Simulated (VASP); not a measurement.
# CsPbCl3 (Pm-3m) in VASP: G0W0 quasiparticle levels with PBEsol

Aim: the G0W0 quasiparticle levels of CsPbCl3 with PBEsol.

Program: VASP 6.6.1. These are calculated values, not measurements. Logs are shortened: lines on timing, memory, paths and dates and some standing lists are left out, and cuts for length are marked.

### Step 1. The cell of the first run

The structure is cubic, space group Pm-3m (No. 221). The conventional cell has a = 5.605 Å, b = 5.605 Å, c = 5.605 Å, α = 90.00°, β = 90.00°, γ = 90.00°. Cs (site symmetry m-3m) has 12 Cl at 3.96 Å and 8 Pb at 4.85 Å within 5.2 Å. Pb (site symmetry m-3m) has 6 Cl at 2.80 Å within 3.7 Å. Cl (site symmetry 4/mmm) has 2 Pb at 2.80 Å within 3.7 Å.

### Step 2. G0W0 quasiparticle levels, PBEsol

Input file POSCAR:

```
CsPbCl3
1.0
    5.6050000000      0.0000000000      0.0000000000
    0.0000000000      5.6050000000      0.0000000000
    0.0000000000      0.0000000000      5.6050000000
Cs Pb Cl
1 1 3
Direct
    0.0000000000      0.0000000000      0.0000000000
    0.5000000000      0.5000000000      0.5000000000
    0.5000000000      0.5000000000      0.0000000000
    0.0000000000      0.5000000000      0.5000000000
    0.5000000000      0.0000000000      0.5000000000
```

Input file INCAR.step1:

```
SYSTEM = CsPbCl3
PREC = Accurate ; ENCUT = 500
EDIFF = 1E-8 ; ISMEAR = 0
SIGMA = 0.01 ; LREAL = .False.
LASPH = .True. ; NELM = 60
ALGO = Normal ; LWAVE = .True.
LCHARG = .False. ; GGA = PS
```

Input file INCAR.step2:

```
SYSTEM = CsPbCl3
PREC = Accurate ; ENCUT = 500
EDIFF = 1E-8 ; ISMEAR = 0
SIGMA = 0.01 ; LREAL = .False.
LASPH = .True. ; NELM = 1
ALGO = Exact ; LWAVE = .True.
LCHARG = .False. ; GGA = PS
NBANDS = 123 ; LOPTICS = .True.
ISTART = 1
```

Input file INCAR.step3:

```
SYSTEM = CsPbCl3
PREC = Accurate ; ENCUT = 500
EDIFF = 1E-8 ; ISMEAR = 0
SIGMA = 0.01 ; LREAL = .False.
LASPH = .True. ; ALGO = EVGW0
LWAVE = .False. ; LCHARG = .False.
GGA = PS ; NELMGW = 1
NBANDS = 123 ; ENCUTGW = 80.0
NOMEGA = 48 ; PRECFOCK = Fast
ISTART = 1 ; NBANDSGW = 31
```

Input file KPOINTS:

```
Automatic mesh
0
Gamma
  4 4 4
  0 0 0
```

Potentials or basis: VASP PAW PBE potentials, release 64 (Cs_sv_GW, Pb_d_GW, Cl_GW).

Launch:

```bash
$ cat potpaw_PBE.64/Cs_sv_GW/POTCAR potpaw_PBE.64/Pb_d_GW/POTCAR potpaw_PBE.64/Cl_GW/POTCAR > POTCAR
$ cp INCAR.step1 INCAR
$ mpirun -np 1 vasp_std > vasp.out
$ cp INCAR.step2 INCAR
$ mpirun -np 1 vasp_std > vasp.out
$ cp INCAR.step3 INCAR
$ mpirun -np 1 vasp_std > vasp.out
```

OUTCAR:

```text
SYSTEM = CsPbCl3
   PREC = Accurate
   ENCUT = 500
   EDIFF = 1E-8
   ISMEAR = 0
   LREAL = .False.
   LASPH = .True.
   GGA = PS
   NELMGW = 1
   ENCUTGW = 80.0
   PRECFOCK = Fast
   ISTART = 1

 ion  position               nearest neighbor table
   1  0.000  0.000  0.000-
   2  0.500  0.500  0.500-
   3  0.500  0.500  0.000-
   4  0.000  0.500  0.500-
   5  0.500  0.000  0.500-

  LATTYP: Found a simple cubic cell.
 ALAT       =     5.6050000000

  Lattice vectors:

 A1 = (   5.6050000000,   0.0000000000,   0.0000000000)
 A2 = (   0.0000000000,   5.6050000000,   0.0000000000)
 A3 = (   0.0000000000,   0.0000000000,   5.6050000000)

Analysis of symmetry for initial positions (statically):
=====================================================================
 Subroutine PRICEL returns:
 Original cell was already a primitive cell.

 Routine SETGRP: Setting up the symmetry group for a
 simple cubic supercell.

 Subroutine GETGRP returns: Found 48 space group operations
 (whereof 48 operations were pure point group operations)
 out of a pool of 48 trial point group operations.

The static configuration has the point symmetry O_h .

Analysis of symmetry for dynamics (positions and initial velocities):
=====================================================================
 Subroutine PRICEL returns:
 Original cell was already a primitive cell.

 Routine SETGRP: Setting up the symmetry group for a
 simple cubic supercell.

 Subroutine GETGRP returns: Found 48 space group operations
 (whereof 48 operations were pure point group operations)
 out of a pool of 48 trial point group operations.

The dynamic configuration has the point symmetry O_h .

 Subroutine INISYM returns: Found 48 space group operations
 (whereof 48 operations are pure point group operations),
 and found     1 'primitive' translations

----------------------------------------------------------------------------------------

                                     Primitive cell

  volume of cell :     176.0868

  direct lattice vectors                    reciprocal lattice vectors
     5.605000000  0.000000000  0.000000000     0.178412132  0.000000000  0.000000000
     0.000000000  5.605000000  0.000000000     0.000000000  0.178412132  0.000000000
     0.000000000  0.000000000  5.605000000     0.000000000  0.000000000  0.178412132

  length of vectors
     5.605000000  5.605000000  5.605000000     0.178412132  0.178412132  0.178412132

  position of ions in fractional coordinates (direct lattice)
     0.000000000  0.000000000  0.000000000
     0.500000000  0.500000000  0.500000000
     0.500000000  0.500000000  0.000000000
     0.000000000  0.500000000  0.500000000
     0.500000000  0.000000000  0.500000000

  ion indices of the primitive-cell ions
   primitive index   ion index
                 1           1
                 2           2
                 3           3
                 4           4
                 5           5

----------------------------------------------------------------------------------------

 KPOINTS: Automatic mesh

Automatic generation of k-mesh.
 Grid dimensions read from file:
 generate k-points for:    4    4    4

 Generating k-lattice:

  Cartesian coordinates                     Fractional coordinates (reciprocal lattice)
     0.044603033  0.000000000  0.000000000     0.250000000  0.000000000  0.000000000
     0.000000000  0.044603033  0.000000000     0.000000000  0.250000000  0.000000000
     0.000000000  0.000000000  0.044603033     0.000000000  0.000000000  0.250000000

  Length of vectors
     0.044603033  0.044603033  0.044603033

  Shift w.r.t. Gamma in fractional coordinates (k-lattice)
     0.000000000  0.000000000  0.000000000

 Subroutine IBZKPT returns following result:
 ===========================================

 Found     10 irreducible k-points:

 Following reciprocal coordinates:
            Coordinates               Weight
  0.000000  0.000000  0.000000      1.000000
  0.250000  0.000000  0.000000      6.000000
  0.500000  0.000000  0.000000      3.000000
  0.250000  0.250000  0.000000     12.000000
  0.500000  0.250000  0.000000     12.000000
  0.500000  0.500000  0.000000      3.000000
  0.250000  0.250000  0.250000      8.000000
  0.500000  0.250000  0.250000     12.000000
  0.500000  0.500000  0.250000      6.000000
  0.500000  0.500000  0.500000      1.000000
   k-points           NKPTS =     10   k-points in BZ     NKDIM =     64   number of bands    NBANDS=    123
   number of dos      NEDOS =    301   number of ions     NIONS =      5
   total plane-waves  NPLWV =  74088
   dimension x,y,z NGX =    42 NGY =   42 NGZ =   42
   dimension x,y,z NGXF=    84 NGYF=   84 NGZF=   84
   ions per type =               1   1   3
   NGX,Y,Z   is equivalent  to a cutoff of  12.46, 12.46, 12.46 a.u.
   NGXF,Y,Z  is equivalent  to a cutoff of  24.91, 24.91, 24.91 a.u.
 SYSTEM =  CsPbCl3
   PREC   = accura    normal or accurate (medium, high low for compatibility)
   ISTART =      1    job   : 0-new  1-cont  2-samecut
   ICHARG =      0    charge: 1-file 2-atom 10-const
   ISPIN  =      1    spin polarized calculation?
   LNONCOLLINEAR =      F non collinear calculations
   LSORBIT =      F    spin-orbit coupling
   LASPH  =      T    aspherical Exc in radial PAW
   ENCUT  =  500.0 eV  36.75 Ry    6.06 a.u.  10.22 10.22 10.22*2*pi/ulx,y,z
   NELM   =     60;   NELMIN=  2; NELMDL=  0     # of ELM steps
   EDIFF  = 0.1E-07   stopping-criterion for ELM
   LREAL  =      F    real-space projection
   EDIFFG = 0.1E-06   stopping-criterion for IOM
   NSW    =      0    number of steps for IOM
   IBRION =     -1    ionic relax: 0-MD 1-quasi-New 2-CG
   NFREE  =      0    steps in history (QN), initial steepest desc. (CG)
   ISIF   =      0    stress and relaxation
   ISYM   =      3    0-nonsym 1-usesym 2-fastsym
   POTIM  = 0.5000    time-step for ionic-motion
   TEBEG  =    0.0;   TEEND  =   0.0 temperature during run
   PSTRESS=    0.0 pullay stress
   NELECT =      46.0000    total number of electrons
   NUPDOWN=      -1.0000    fix difference up-down
   EMIN   =  10.00;   EMAX   =-10.00  energy-range for DOS
   EFERMI =   0.00;   METHOD = LEGACY
   ISMEAR =     0;   SIGMA  =   0.01  broadening in eV -4-tet -1-fermi 0-gaus
   EFERMI_NEDOS =   21; number of points for ismear=-14 and -15
   IALGO  =     38    algorithm
   IMIX   =      4    mixing-type and parameters
     AMIX     =   0.40;   BMIX     =  1.00
     AMIX_MAG =   1.60;   BMIX_MAG =  1.00
  volume/ion in A,a.u.               =      35.22       237.66
  Fermi-wavevector in a.u.,A,eV,Ry     =   1.046530  1.977656 14.901451  1.095226
  Thomas-Fermi vector in A             =   2.181372
   LORBIT       =      0    0 simple, 1 ext, 2 COOP (PROOUT), +10 PAW based schemes
   GGA     = PS    functional components
   LHFCALC =     T    Hartree Fock is set to
   PRECFOCK=fast      Normal, Fast or Accurate (Low or Medium for compatibility)
   ENCUT4O =  -1.0   cutoff for four orbital integrals eV
   NKREDX  =     1    reduce k-point grid by
   NKREDY  =     1    reduce k-point grid by
   NKREDZ  =     1    reduce k-point grid by
   AEXX    =    1.0000 exact exchange contribution
   HFSCREEN=    0.0000 screening length (either q_TF or 0.3 A-1)
   HFSCREENC=   0.0000 screening length for correlation (either q_TF or 0.3 A-1)
   ENCUTFOCK=  -1.0 apply spherical cutoff to Coloumb kernel
   IVDW    =     0    specifies the selected vdW correction
   LEPSILON=     F    determine dielectric tensor
   LRPA    =     F    only Hartree local field effects (RPA)
   LRPAFORCE           =     F    calculate RPA forces
   ENCUTGW             =  80.0    cutoff for response function in eV
   ENCUTGWSOFT         =  64.0    soft cutoff for Coulomb kernel in GW response function in eV
   ENCUTLF             =  -1.0    cutoff for local field effects
   NELMGW              =     1    number of iterations in solving QP/BSE equation
   NELMHF              =     1    number of iterations in the inner HF iteration
   NKREDLFX            =     1    NKREDLFY  =   1   NKREDLFZ  =   1
 non-spin polarized calculation
 Gauss-broadening in eV      SIGMA  =   0.01
  energy-cutoff  :      500.00
  volume of cell :      176.09
 maximum number of plane-waves:      4492
 NGX is ok and might be reduce to    42
  NGX = 24; NGY = 24; NGZ = 24
   NGX = 21   NGY = 21   NGZ = 21
 maximum number of plane-waves:       300
 NGX is ok and might be reduce to    18

 QP shifts <psi_nk| G(iteration)W_0 |psi_nk>: iteration 1
 for sc-GW calculations column KS-energies equals QP-energies in previous step
 and V_xc(KS)=  KS-energies - (<T + V_ion + V_H > + <T+V_H+V_ion>^1  + <V_x>^1)

 k-point   1 :       0.0000    0.0000    0.0000
  band No.  KS-energies  QP-energies   sigma(KS)   V_xc(KS)     V^pw_x(r,r')   Z            occupation Imag(sigma)

      1    -137.8869    -166.5201     -30.1879       5.3778     -36.1672       0.8051       2.0000       1.0621
      2     -19.9958     -22.1725     -17.0398     -14.4464     -22.7985       0.8393       2.0000       2.3893
      3     -15.4169     -23.5386     -20.3882     -10.4611     -25.2100       0.8181       2.0000       1.2565
      4     -15.4169     -23.5386     -20.3882     -10.4611     -25.2100       0.8181       2.0000       1.2565
      5     -15.1593     -24.2136     -20.8740      -9.8977     -25.2274       0.8249       2.0000       0.9672
      6     -15.1593     -24.2136     -20.8740      -9.8977     -25.2274       0.8249       2.0000       0.9672
[... 23 lines left out ...]
     30       7.4373       9.2239      -9.8908     -11.9691      -7.1377       0.8596       0.0000      -0.7788
     31       7.4373       9.2239      -9.8908     -11.9691      -7.1377       0.8596       0.0000      -0.7788

 k-point   2 :       0.2500    0.0000    0.0000
  band No.  KS-energies  QP-energies   sigma(KS)   V_xc(KS)     V^pw_x(r,r')   Z            occupation Imag(sigma)

      1    -137.8869    -166.5187     -30.1879       5.3776     -36.1672       0.8050       2.0000       1.0621
      2     -19.9947     -22.1718     -17.0412     -14.4485     -22.7994       0.8397       2.0000       2.3883
      3     -15.4168     -23.5384     -20.3889     -10.4609     -25.2104       0.8181       2.0000       1.2563
      4     -15.3637     -23.6910     -20.5033     -10.3470     -25.2337       0.8199       2.0000       1.2041
      5     -15.1598     -24.2149     -20.8737      -9.8978     -25.2271       0.8250       2.0000       0.9676
      6     -15.1598     -24.2149     -20.8737      -9.8978     -25.2271       0.8250       2.0000       0.9676
[... 23 lines left out ...]
     30       6.6387       8.2257      -5.9671      -7.7767      -3.4237       0.8769       0.0000      -0.5030
     31       7.5747       9.3369      -8.2045     -10.2362      -5.4859       0.8674       0.0000      -0.6730

 k-point   3 :       0.5000    0.0000    0.0000
  band No.  KS-energies  QP-energies   sigma(KS)   V_xc(KS)     V^pw_x(r,r')   Z            occupation Imag(sigma)

      1    -137.8870    -166.4733     -30.1878       5.3774     -36.1672       0.8038       2.0000       1.0621
      2     -19.9935     -22.1727     -17.0425     -14.4505     -22.8003       0.8407       2.0000       2.3872
      3     -15.4167     -23.5390     -20.3895     -10.4607     -25.2107       0.8181       2.0000       1.2561
      4     -15.3084     -23.8625     -20.6243     -10.2227     -25.2571       0.8224       2.0000       1.1494
      5     -15.1604     -24.2178     -20.8733      -9.8979     -25.2267       0.8252       2.0000       0.9681
      6     -15.1604     -24.2178     -20.8733      -9.8979     -25.2267       0.8252       2.0000       0.9681
[... 23 lines left out ...]
     30       6.9940       8.7654      -5.8868      -7.9028      -3.3502       0.8787       0.0000      -0.5055
     31       8.0287       9.3853      -6.4039      -7.9638      -3.6085       0.8697       0.0000      -0.5860

 k-point   4 :       0.2500    0.2500    0.0000
  band No.  KS-energies  QP-energies   sigma(KS)   V_xc(KS)     V^pw_x(r,r')   Z            occupation Imag(sigma)

      1    -137.8869    -166.5219     -30.1878       5.3777     -36.1672       0.8051       2.0000       1.0621
      2     -19.9936     -22.1723     -17.0424     -14.4503     -22.8002       0.8405       2.0000       2.3874
      3     -15.3914     -23.6048     -20.4399     -10.4099     -25.2204       0.8189       2.0000       1.2328
      4     -15.3326     -23.8115     -20.5874     -10.2658     -25.2537       0.8215       2.0000       1.1669
      5     -15.1603     -24.2166     -20.8733      -9.8979     -25.2268       0.8251       2.0000       0.9681
      6     -15.1603     -24.2166     -20.8733      -9.8979     -25.2268       0.8251       2.0000       0.9681
[... 163 lines left out ...]
     30       7.4132       9.1543      -6.4537      -8.4459      -3.8427       0.8740       0.0000      -0.5423
     31       7.4463       9.2831      -6.6153      -8.7124      -4.0548       0.8759       0.0000      -0.5444

 k-point   9 :       0.5000    0.5000    0.2500
  band No.  KS-energies  QP-energies   sigma(KS)   V_xc(KS)     V^pw_x(r,r')   Z            occupation Imag(sigma)

      1    -137.8870    -166.4574     -30.1878       5.3772     -36.1672       0.8033       2.0000       1.0621
      2     -19.9909     -22.1758     -17.0455     -14.4553     -22.8027       0.8435       2.0000       2.3860
      3     -15.3028     -23.9210     -20.6622     -10.1909     -25.2703       0.8230       2.0000       1.1339
      4     -15.2328     -24.2532     -20.8810      -9.9729     -25.3228       0.8270       2.0000       1.0385
      5     -15.1619     -24.2149     -20.8717      -9.8982     -25.2258       0.8250       2.0000       0.9696
      6     -15.1619     -24.2149     -20.8717      -9.8982     -25.2258       0.8250       2.0000       0.9696
[... 23 lines left out ...]
     30       7.0721       8.7948      -6.3629      -8.3296      -3.8189       0.8759       0.0000      -0.5229
     31       7.5188       9.3278      -5.9725      -8.0307      -3.4394       0.8789       0.0000      -0.5274

 k-point  10 :       0.5000    0.5000    0.5000
  band No.  KS-energies  QP-energies   sigma(KS)   V_xc(KS)     V^pw_x(r,r')   Z            occupation Imag(sigma)

      1    -137.8868    -166.5239     -30.1878       5.3784     -36.1672       0.8052       2.0000       1.0620
      2     -19.9901     -22.1747     -17.0464     -14.4567     -22.8035       0.8436       2.0000       2.3860
      3     -15.2327     -24.2527     -20.8810      -9.9729     -25.3228       0.8269       2.0000       1.0385
      4     -15.2327     -24.2527     -20.8810      -9.9729     -25.3228       0.8269       2.0000       1.0385
      5     -15.1625     -24.2173     -20.8710      -9.8982     -25.2253       0.8252       2.0000       0.9702
      6     -15.1625     -24.2173     -20.8710      -9.8982     -25.2253       0.8252       2.0000       0.9702
[... 23 lines left out ...]
     30       6.8311       8.5429      -6.3405      -8.2933      -3.8246       0.8767       0.0000      -0.5114
     31       8.0996      10.1824      -6.1394      -8.5043      -3.6189       0.8807       0.0000      -0.5279
```

It took 36 min on 1 thread of Intel Xeon 6975P-C (Granite Rapids), shared host; peak memory 4.6 GiB.

Results:

```
Quasiparticle gap                                   : 3.67 eV
Least direct quasiparticle gap                      : 3.67 eV
Band gap of the starting levels on the mesh         : 1.80 eV
Least direct gap of the starting levels on the mesh : 1.80 eV
```

Caveat: screening cutoff and mesh are small and nothing is extrapolated, so the quasiparticle values aren't converged; spin-orbit coupling is left out, which moves the levels of the heavy elements.

Follow-up:

The output of the VASP run above holds a warning:

```
Automatic setting of frequency mesh for GW failed. Frequency mesh
properly not suitable for determining QP energies. Consider
increasing number of kpoints.
```

The frequency grid, with NOMEGA = 48 and OMEGAMAX left to VASP, is too coarse for a Kohn–Sham gap of 1.80 eV. The warning speaks of k-points, but it appears when OMEGAMAX/NOMEGA is more than about half the Kohn–Sham gap, and a denser frequency grid ends it on the same k mesh.

So the calculation was run again with these lines in the INCAR, all else as before:

```
NOMEGA = 96
OMEGAMAX = 30
```

The warning no longer appears. A third run, with NOMEGA = 192, tests whether that is enough.

|  | first run | second run | third run |
| --- | --- | --- | --- |
| quasiparticle gap (eV) | 3.67 | 2.96 | 2.96 |

The coarse grid made the gap 0.71 eV too wide. Refining further doesn't move it, so about 2.96 eV is the value to keep from these settings. The k mesh, the bands and the response cutoff are unchanged, so this says nothing about their convergence.

All runs used VASP 6.6.1, the later ones in a build with local bug fixes that don't change this comparison. The second took 58 min on one core of an Intel Xeon Platinum 8259CL, on a shared host.
